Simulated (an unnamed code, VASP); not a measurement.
# SnTeSe in two plane-wave programs, part 2 of 2

Aim: how closely do two programs agree when they are given the same cell, functional and k mesh? The cell is taken from a series of runs on this material, whose earlier steps may have relaxed, scaled, displaced or heated it; both programs get it as it stands.

VASP 6.6.1 and the unnamed code.

So far: The starting structure; VASP: zone-centre phonons, PBE, pair 1.

## 3. The unnamed code: zone-centre phonons, PBE, pair 1

Level of this step: the unnamed code beside VASP: Kohn-Sham DFT, plane waves, PBE (unnamed code).

The unnamed code runs on its PAW soft_1 files.

The same cell, functional, mesh and smearing now go to the unnamed code, which takes its cutoff from its data sets.

Input file input.yaml:

```yaml
crystal:
  lattice:
    - [3.9127600331, 0.0, 0.0]
    - [-1.9563800165, 3.3885495876, 0.0]
    - [0.0, 0.0, 30.0]
  atoms:
    - { symbol: Sn, position: [0.0, 0.0, 0.3355929058] }
    - { symbol: Se, position: [0.3333333333, 0.6666666667, 0.3882739387] }
    - { symbol: Te, position: [0.6666666667, 0.3333333333, 0.2727998221] }
  periodic: [true, true, false]
kpoints:
  mp_grid: { grid: [12, 12, 1] }
hamiltonian:
  xc: pbe
  pseudopotentials: { kind: paw, paw: { folder: soft_1 } }
scf:
  occupations: { method: methfessel_paxton, width: 0.2 }
output:
  eigenvalues: true
phonons:
  method: dfpt
```

Command:

```console
$ dft run input.yaml --threads 8 --pin off --max-ram 16384MiB --backend cpu --events-out ev --progress --plain --runs-dir out
```

Numbers of over 12 decimals in the logs are rounded to 6 here.

Output:

```text
Engine: dft, x86_64-unknown-linux-gnu
Pseudopotentials: kind: paw
Pseudopotential: Sn, paw, valence charge 14, recommended cutoff 420 eV (normal), soft_1/Sn.paw
Pseudopotential: Se, paw, valence charge 16, recommended cutoff 420 eV (normal), soft_1/Se.paw
Pseudopotential: Te, paw, valence charge 16, recommended cutoff 420 eV (normal), soft_1/Te.paw
Functional definition: PBE
  parameter kappa = 0.804
  parameter beta = 0.066725
  exchange = pbe_x(kappa = kappa, mu = beta*pi^2/3)
  correlation = pbe_c(beta = beta)
Crystal: 3 atoms, lattice volume = 397.757 Å³
Basis set: ecut = 420 eV, 7853 PW (Γ), exchange–correlation on 54×54×432 points (8 copies of the dense FFT grid, shifted against one another)
Bands: 28, of which v1, the nominal top of the filled ones, is band 23 counted from 1 (22 counted from 0)
Symmetry: 6 space group operations
k-points: 43 of 144 (irreducible under 2 space group operations, time reversal used)
Non-local potential: Sn, projectors of the file, l = 0: 2, l = 1: 2, l = 2: 2, l = 3: 1
Non-local potential: Se, projectors of the file, l = 0: 2, l = 1: 2, l = 2: 3, l = 3: 1
Non-local potential: Te, projectors of the file, l = 0: 2, l = 1: 2, l = 2: 2, l = 3: 1
PAW form: soft (Blöchl's): semilocal exchange-correlation on the pseudo side does not see the compensation charge
PAW one-centre angular grid: Sn, 590 points (default); XC on 64 Gauss nodes
PAW one-centre angular grid: Se, 590 points (default); XC on 64 Gauss nodes
PAW one-centre angular grid: Te, 590 points (default); XC on 64 Gauss nodes
Initial density: superposition of atomic densities (neutral atoms: chi_scale 0, normalization atom)
Initial wavefunctions: pseudopotential atomic-orbital guess
Functional: x = pbe(κ = 0.804, μ = 0.219515), c = pbe(β = 0.066725)
iter 1 solved again at ethr=1.77e-3 eV; its pass at ethr=3.10e-3 eV (dr2=8.12e-1 eV) is discarded
SCF iter   1: F=—  HF=-18474.111967 eV  |F-HF|=—  |Δ(HF+E_count)|=         —  Δρ=1.10e-2  dr2=8.30e-1  ethr=1.77e-3  ⟨swp⟩=1.2  Hψ=9641  notcnv=0
preconditioner: auto → LDOS  [insulator: Δε(μ)=0.166 eV  Ē_g=9.080 eV  σ=0.200 eV  W_gap=0.63  n_scr=48 (ndim 8)  ℏωp=7.4 eV  f_vac=0.751  D(μ)=1.16/eV (n_scr^D=6)  ε∞_Penn≈1.7  β→1.0]
SCF iter   2: F=—  HF=-18473.991211 eV  |F-HF|=—  |Δ(HF+E_count)|=   1.21e-1  S|Δr|=    0.00e0  Δρ=5.25e-3  dr2=3.90e-1  ethr=1.77e-3  ⟨swp⟩=3.8  Hψ=2968  notcnv=0  defer=11
SCF iter   3: F=—  HF=-18473.940715 eV  |F-HF|=—  |Δ(HF+E_count)|=   5.05e-2  S|Δr|=    0.00e0  Δρ=1.36e-3  dr2=2.10e-2  ethr=8.47e-4  ⟨swp⟩=3.2  Hψ=2549  notcnv=0  defer=11
SCF iter   4: F=—  HF=-18473.936328 eV  |F-HF|=—  |Δ(HF+E_count)|=   4.39e-3  S|Δr|=    0.00e0  Δρ=3.61e-4  dr2=1.23e-3  ethr=4.57e-5  ⟨swp⟩=3.4  Hψ=2717  notcnv=0  defer=11
SCF iter   5: F=—  HF=-18473.936216 eV  |F-HF|=—  |Δ(HF+E_count)|=   1.11e-4  S|Δr|=    0.00e0  Δρ=1.02e-4  dr2=5.72e-5  ethr=2.68e-6  ⟨swp⟩=3.2  Hψ=2172  notcnv=0  defer=11
SCF iter   6: F=—  HF=-18473.936236 eV  |F-HF|=—  |Δ(HF+E_count)|=   1.94e-5  S|Δr|=    0.00e0  Δρ=2.80e-5  dr2=4.58e-6  ethr=1.24e-7  ⟨swp⟩=2.9  Hψ=2420  notcnv=0  defer=11
SCF iter   7: F=—  HF=-18473.936285 eV  |F-HF|=—  |Δ(HF+E_count)|=   4.94e-5  S|Δr|=    0.00e0  Δρ=7.89e-6  dr2=3.22e-7  ethr=9.95e-9  ⟨swp⟩=3.9  Hψ=2525  notcnv=0  defer=11
SCF iter   8: F=—  HF=-18473.936286 eV  |F-HF|=—  |Δ(HF+E_count)|=   4.23e-7  S|Δr|=    0.00e0  Δρ=2.16e-6  dr2=1.56e-8  ethr=7.01e-10  ⟨swp⟩=3.5  Hψ=2486  notcnv=0  defer=11
SCF iter   9: F=—  HF=-18473.936286 eV  |F-HF|=—  |Δ(HF+E_count)|=   7.56e-8  S|Δr|=    0.00e0  Δρ=7.37e-7  dr2=1.37e-9  ethr=3.39e-11  ⟨swp⟩=3.0  Hψ=2459  notcnv=0  defer=11
SCF iter  10: F=—  HF=-18473.936286 eV  |F-HF|=—  |Δ(HF+E_count)|=   2.75e-8  S|Δr|=    0.00e0  Δρ=1.96e-7  dr2=1.23e-10  ethr=2.97e-12  ⟨swp⟩=3.1  Hψ=2544  notcnv=0  defer=11
SCF iter  11: F=—  HF=-18473.936286 eV  |F-HF|=—  |Δ(HF+E_count)|=  9.57e-10  S|Δr|=    0.00e0  Δρ=5.80e-8  dr2=1.24e-11  ethr=1.00e-12  ⟨swp⟩=3.0  Hψ=2108  notcnv=0  defer=11
SCF iter  12: F=-18473.936286 eV  HF=-18473.936286 eV  |F-HF|=7.64e-11  |Δ(HF+E_count)|=   4.89e-9  S|Δr|=    0.00e0  Δρ=1.22e-8  dr2=5.47e-13  ethr=1.00e-12  ⟨swp⟩=15.9  Hψ=8011  notcnv=0
SCF 1 converged in 12 iterations: F = -18473.936286 eV  dr2 = 5.47e-13
  greatest PAW one-centre occupation: 1.000 electrons in one spin orbital (limit 2), on the Se atom at site 1 (counted from 0), in its partial waves of l = 2
DFPT response loops at Γ: preconditioner auto → none (partly filled bands, converged f_vac=0.755); β = 0.50; Broyden in place of MSR1
SCF converged after 12 iterations
Stability not checked: this state was not tested for a lower state beside it, because cold or Methfessel-Paxton smearing, or corrected tetrahedra, fill the levels in a way that the test cannot read (fill_not_monotonic; see scf.lower_state_search)
Free energy (F): -18473.936286 eV
Harris-Foulkes:  -18473.936286 eV  (|F-HF|=7.64e-11)
Internal energy: -18473.936171 eV  (E = F + TS)
E sigma→0 (E₀):  -18473.936257 eV
Entropy (-TS):   -0.000115 eV (-0.038 meV/atom)
Fermi energy:    -5.040571 eV
--- Per-component energies (eV) ---
  E_band       = -1372.795198
  E_kinetic    = 450.085166
  E_local      = -88292.231115  (includes V_loc(G=0)·N_el)
  E_nonlocal   = -143.354796
  E_hartree    = 43896.771070
  E_xc         = -332.183481
  E_vxc        = -270.939828  (∫ρ·V_xc dr)
  E_paw        = -11172.221398  (= ΣΔE_a)
  E_vpaw       = -909.896809  (= ΣTr[D̂ρ^β])
  E_aug_tail   = -0.000000  (compensation charges beyond the density's cutoff)
  E_ewald      = 37119.198383
  E_smearing   = -0.000115  (= −TS)
  E_closure    = -0.000000  (closes the sum)
  Σ components = -18473.936286   (vs F -18473.936286, Δ=0.00e0)
--- Band table (eV; the first three rows and the last of 43) ---
  k-point 0: bands = [... 19 lower, -6.2304, -6.2304, -4.8651, -4.8651, -4.3164, -2.1802 (-2.1802°), -1.3949, -1.3949, ... 1 higher]
  k-point 1: bands = [... 19 lower, -6.7569, -6.3634, -5.4550, -4.9281, -3.9179, -1.9064 (-1.9064°), -1.4361 (-1.4361°), -1.2419, ... 1 higher]
  k-point 2: bands = [... 19 lower, -6.9413, -6.6832, -6.3973, -5.0950, -3.6908, -2.0420, -0.9054 (-0.9054°), -0.7998, ... 1 higher]
  k-point 42: bands = [... 19 lower, -8.8294, -8.0059, -6.9508, -6.1880, -4.2117, -1.5830, -0.7433, -0.0610, ... 1 higher]
  ° read free of the cell's end (the report's vacuum.weakly_bound_levels)
--- Phonons (Γ-DFPT): 6 representative perturbations + reference, on 43 of 144 k-points (Σ response iterations 22) ---
  k mesh reduced under 2 symmetry operations, with k and −k counted as one. Each operation leaves every solved perturbation unchanged. A smaller set is not used because it would not reduce the number of displacements times k-points to solve
  ASR residual: 1.068e-4 → 0.000e0 eV/Å²; symmetrization residual: 3.000e-5 eV/Å²
  ASR residual per site (eV/Å²): 1.07e-4 1.82e-5 2.15e-5
  Γ frequencies (cm⁻¹): 0.00 0.00 0.00 77.85 77.85 123.84 123.84 130.58 214.60
  non-analytic LO–TO correction: not included (Born effective charges unavailable; polar crystals: no LO–TO splitting at Γ)
```

It took 38 s on 8 threads of AMD EPYC 7B13 (Zen 3), shared host; peak memory 2.2 GiB.

Reading the cycles: dr2 is the Hartree energy of the density residual (eV), the measure of convergence; HF is the Harris–Foulkes estimate of the energy, which meets the free energy F at convergence.

## 4. Side by side

Known differences besides the potentials themselves: the unnamed code cuts the interaction across the vacuum, VASP repeats the sheet with a dipole correction (LDIPOL); the data sets hold 46 valence electrons in the unnamed code (on its PAW soft_1 files) and 26 in VASP; the cutoff is 420 eV in the unnamed code and 500 eV in VASP. Total energies have different zeros and are not compared.

Compared:

```
                              quantity  unnamed  VASP  difference
frequency 1 of the sorted lists (cm⁻¹)     0.0  -43.4       +43.4
```

That frequency is where the two lists differ most. Here are all the zone-centre modes by rising frequency (cm⁻¹; imaginary ones negative). Three are rigid translations and should lie at zero:

```
program                                                      modes
 unnamed     0.0, 0.0, 0.0, 77.8, 77.8, 123.8, 123.8, 130.6, 214.6
   VASP  -43.4, -0.5, -0.5, 78.0, 78.0, 124.4, 124.4, 126.5, 209.5
```

Not compared: the zone-centre modes one by one (VASP has an acoustic mode far from zero). Where the cell holds vacuum, a pressure given here is an average over it and none of the material.

## 5. VASP: zone-centre phonons, PBE, pair 2

Second derivatives magnify differences that forces hide, and they need a tight electronic threshold.

Input file INCAR:

```
SYSTEM = SnTeSe
PREC = Accurate
ENCUT = 500
EDIFF = 1E-08
NELM = 120
ISMEAR = 1
SIGMA = 0.2
LREAL = .FALSE.
ALGO = Normal
GGA = PE
NBANDS = 19
LORBIT = 11
LWAVE = .FALSE.
LCHARG = .FALSE.
ISIF = 2
LDIPOL = .TRUE.
IDIPOL = 3
DIPOL = 0.5 0.5 0.332
LVHAR = .TRUE.
IBRION = 8
LASPH = .TRUE.
GGA_COMPAT = .FALSE.
NELMDL = -8
KPAR = 2
```

Input file POSCAR:

```
SnTeSe
1.0
    3.8728339103      0.0000000000      0.0000000000
   -1.9364169551      3.4577036608      0.0000000000
    0.0000000000      0.0000000000     30.0000000000
Sn Se Te
1 1 1
Direct
    0.9983095990      0.9966191979      0.3355275432
    0.3314969147      0.6629938294      0.3880340424
    0.6701934863      0.3403869726      0.2731050809
```

Input file KPOINTS:

```
Automatic mesh
0
Gamma
12 12 1
0 0 0
```

PAW data sets: Sn_d, Se and Te (PBE family, release 64).

Command:

```console
$ mpirun -np 2 vasp_std
```

Output:

```text
[... set-up lines as in an earlier step ...]
 entering main loop
       N       E                     dE             d eps       ncg     rms          rms(c)
DAV:   1     0.166888456149E+03    0.16689E+03   -0.10058E+04  1970   0.976E+02
DAV:   2     0.677932548325E+01   -0.16011E+03   -0.15703E+03  2215   0.212E+02
DAV:   3    -0.106537366079E+02   -0.17433E+02   -0.17333E+02  2155   0.813E+01
DAV:   4    -0.111649306320E+02   -0.51119E+00   -0.51029E+00  2349   0.163E+01
[...]
DAV:  29    -0.109963063286E+02   -0.42401E-07    0.93120E-10  1807   0.818E-05    0.450E-05
DAV:  30    -0.109963063641E+02   -0.35530E-07    0.99339E-10  1638   0.540E-05    0.416E-05
DAV:  31    -0.109963063723E+02   -0.82018E-08    0.11875E-09  1563   0.246E-05
   1 F= -.10996306E+02 E0= -.10996001E+02  d E =-.915933E-03
 Linear response reoptimize wavefunctions to high precision
DAV:   1    -0.109963063760E+02   -0.36480E-08    0.11971E-09  1681   0.213E-05
DAV:   2    -0.109963063760E+02   -0.52751E-10    0.12060E-09  1359   0.763E-06
[...]
RMM:  12    -0.433388863428E-01   -0.17957E-07   -0.19749E-08  3638   0.132E-05    0.349E-06
RMM:  13    -0.433388973125E-01   -0.10970E-07   -0.54888E-10  3281   0.969E-06    0.170E-06
RMM:  14    -0.433388949795E-01    0.23330E-08    0.14766E-08  3118   0.712E-06    0.138E-06
 first order change of Fermi-energy   0.10466E+00
 force on displaced ion       3 direction 2 :  -0.000  -2.013   0.027
 Linear response progress:
  Degree of freedom:   9/  9
       N       E                     dE             d eps       ncg     rms          rms(c)
RMM:   1    -0.824059640191E-01   -0.82406E-01    0.48527E-02  3650   0.143E+00
RMM:   2    -0.724573213486E-01    0.99486E-02   -0.91850E-03  3290   0.450E-01    0.202E-01
RMM:   3    -0.720211617869E-01    0.43616E-03   -0.59632E-03  3232   0.296E-01    0.176E-01
RMM:   4    -0.697390089006E-01    0.22822E-02   -0.77406E-04  2934   0.125E-01    0.599E-02
[...]
RMM:  24    -0.700036621404E-01   -0.22320E-07   -0.14308E-10  2139   0.182E-06    0.287E-07
RMM:  25    -0.700036770939E-01   -0.14953E-07    0.71992E-11  2292   0.188E-06    0.156E-07
RMM:  26    -0.700036804160E-01   -0.33221E-08    0.27992E-10  1876   0.128E-06    0.694E-08
 first order change of Fermi-energy  -0.10583E+01
 force on displaced ion       3 direction 3 :   0.000   0.024  -6.064
 Linear response finished
```

From OUTCAR (step 5):

```text
  Total        1.0246166      0.5592356      0.0318924      0.0000000     -0.0011639     -0.0000000
  in kB        4.0863360      2.2303217      0.1271920      0.0000000     -0.0046417     -0.0000000
  external PRESSURE =       2.1479499 kB  Pullay stress =       0.0000000 kB

 POSITION                                       TOTAL-FORCE (eV/Angst)
 -----------------------------------------------------------------------------------
      1.93642      3.44601     10.06583         0.000000      0.000239     -0.005170
      0.00000      2.29244     11.64102        -0.000000     -0.000224      0.015362
      1.93642      1.17696      8.19315        -0.000000     -0.000015     -0.010192
 -----------------------------------------------------------------------------------
    total drift:                               -0.000049     -0.000644     -0.001105

[... 2 further parts left out ...]
```

## 6. The unnamed code: zone-centre phonons, PBE, pair 2

The same cell, functional, mesh and smearing now go to the unnamed code, which takes its cutoff from its data sets.

The cell is taken from a series of runs on this material, whose earlier steps may have relaxed, scaled, displaced or heated it; both programs get it as it stands.

input.yaml, the sections that differ from step 3:

```yaml
crystal:
  lattice:
    - [3.8728339103, 0.0, 0.0]
    - [-1.9364169551, 3.4577036608, 0.0]
    - [0.0, 0.0, 30.0]
  atoms:
    - { symbol: Sn, position: [-0.001690401, -0.0033808021, 0.3355275432] }
    - { symbol: Se, position: [0.3314969147, 0.6629938294, 0.3880340424] }
    - { symbol: Te, position: [0.6701934863, 0.3403869726, 0.2731050809] }
  periodic: [true, true, false]
# kpoints, hamiltonian, scf, output, phonons: as in step 3
```

Command:

```console
$ dft run input.yaml --threads 8 --pin off --max-ram 16384MiB --backend cpu --events-out ev --progress --plain --runs-dir out
```

Output:

```text
zone centre: on kpoints.mp_grid the ground state, and the responses unless they are solved on pairs of k-points, stand on 43 of the mesh's 144 k-points, reduced under 2 symmetry operations, with k and −k counted as one. Each operation leaves every solved displacement unchanged or reverses it
[...]
Crystal: 3 atoms, lattice volume = 401.733 Å³
[...]
k-point 42: bands = [... 19 lower, -8.8575, -7.9517, -6.9385, -6.2010, -4.2859, -1.5803, -0.8153, -0.2095, ... 1 higher]
  ° read free of the cell's end (the report's vacuum.weakly_bound_levels)
[...]
ASR residual: 1.385e-4 → 0.000e0 eV/Å²; symmetrization residual: 3.265e-5 eV/Å²
  ASR residual per site (eV/Å²): 1.38e-4 1.67e-5 3.96e-5
  Γ frequencies (cm⁻¹): 0.00 0.00 0.00 73.62 81.89 117.60 125.85 130.21 212.48
[...]
[key lines of the parts left out:]
SCF converged after 12 iterations
Free energy (F): -18473.941690 eV
Fermi energy:    -5.088449 eV
```

Elapsed: 59 s, on 8 threads of AMD EPYC 7B13 (Zen 3), shared host; peak memory 2.2 GiB.

## 7. Differences

What differs besides the data sets and the points named for the pairs above, as far as they apply: the data sets hold 46 valence electrons in the unnamed code (on its PAW soft_1 files) and 26 in VASP. Total energies have different zeros and are not compared.

Both answers:

```
                              quantity  unnamed  VASP  difference
frequency 1 of the sorted lists (cm⁻¹)     0.0  -43.5       +43.5
```

That frequency is where the two lists differ most. Here are all the zone-centre modes by rising frequency (cm⁻¹; imaginary ones negative). Three are rigid translations and should lie at zero:

```
program                                                      modes
 unnamed     0.0, 0.0, 0.0, 73.6, 81.9, 117.6, 125.8, 130.2, 212.5
   VASP  -43.5, -0.2, -0.1, 73.6, 81.9, 117.6, 125.8, 126.1, 207.6
```

Not compared: the zone-centre modes one by one (VASP has an acoustic mode far from zero). Where the cell holds vacuum, a pressure given here is an average over it and none of the material.

## 8. Summary of results

```json
{
  "difference in frequency 1 of the sorted lists (zone-centre phonons, PBE, pair 1)": "43 cm⁻¹",
  "difference in frequency 1 of the sorted lists (zone-centre phonons, PBE, pair 2)": "43 cm⁻¹"
}
```

What this shows: The difference in frequency 1 of the sorted lists is 43 cm⁻¹ (zone-centre phonons, PBE, pair 1). The data sets hold unlike numbers of valence electrons (46 in the unnamed code and 26 in VASP), so part of the differences may come from the potentials. What causes the difference of the zone-centre phonons, PBE, pair 1 pair stays open here. What causes the difference of the zone-centre phonons, PBE, pair 2 pair stays open here. How closely two codes agree says nothing of how well the functional describes the real material.

## A fault in the set-up: the dipole correction in a response run

The input of VASP's phonon run in step 5 combines linear response (IBRION = 8) with the dipole correction (LDIPOL). VASP doesn't warn of that, but in this version the combination can spoil the modes that move atoms along the normal. The modes show it: a free slab can be moved in any direction at no cost, so three of them must be zero, yet only two lie within 10 cm⁻¹ of zero.

The rerun leaves the dipole correction out. Changes to INCAR:

```diff
-LDIPOL = .TRUE.
-IDIPOL = 3
-DIPOL = 0.5 0.5 0.332
-LVHAR = .TRUE.
-KPAR = 2
+KPAR = 16
```

KPAR shares the k points among the ranks. Before and after:

| run | LDIPOL |
| --- | --- |
| first run | on |
| rerun | off |
| finite displacements | on |

The modes in cm⁻¹, with imaginary ones negative and each column sorted, so that a row need not be the same vibration throughout:

| no. | first run | rerun | finite displacements | unnamed code, unchanged |
| --- | --- | --- | --- | --- |
| 1 | -43.5 | -0.2 | -0.1 | 0.0 |
| 2 | -0.2 | -0.2 | -0.1 | 0.0 |
| 3 | -0.1 | -0.1 | 0.0 | 0.0 |
| 4 | 73.6 | 73.6 | 73.6 | 73.6 |
| 5 | 81.9 | 82.0 | 81.9 | 81.9 |
| 6 | 117.6 | 117.7 | 117.7 | 117.6 |
| 7 | 125.8 | 125.7 | 125.9 | 125.8 |
| 8 | 126.1 | 130.5 | 130.6 | 130.2 |
| 9 | 207.6 | 212.7 | 213.0 | 212.5 |

Finite displacements (IBRION = 6) are an independent check, and do work with the dipole correction. Row by row, the rerun and that check differ by at most 0.3 cm⁻¹. The first run was on 2 MPI ranks of Intel Xeon 6975P-C (Granite Rapids), shared host. The new runs used another build of VASP 6.6.1, on 16 MPI ranks of AMD EPYC (Zen 4) in a virtual machine, shared host.

Other runs of this study shared this setting, and were rerun too (modes are numbered from the lowest):

| run | quantity | first | rerun |
| --- | --- | --- | --- |
| PBE phonon run, first cell vector 3.913 Å | mode 1 (cm⁻¹) | -43.4 | -0.5 |
|  | mode 9 (cm⁻¹) | 209.5 | 214.8 |

Row by row, the first run and the rerun differ most at no. 1 (-43.5 against -0.2 cm⁻¹) and no. 9 (207.6 against 212.7 cm⁻¹). Row by row, the rerun and the unnamed code differ by at most 0.4 cm⁻¹. These values supersede the first ones. Other numbers and conclusions above still rest on the first settings, and may be off too.

[Lines on the potential files, build, host, timing and source positions are cut from VASP's logs without a mark.]

[Logs are printed without paths, hosts, clocks, repeated set-up lines and the standing remarks that a program may print on its own settings, such as how far it seeks lower states.]

[Hosts, paths, dates, database ids (printed as entryN), source tags and the programs' standing remarks are cut or masked in the printed files.]

[VASP runs that did not converge can be left out without a line of their own.]
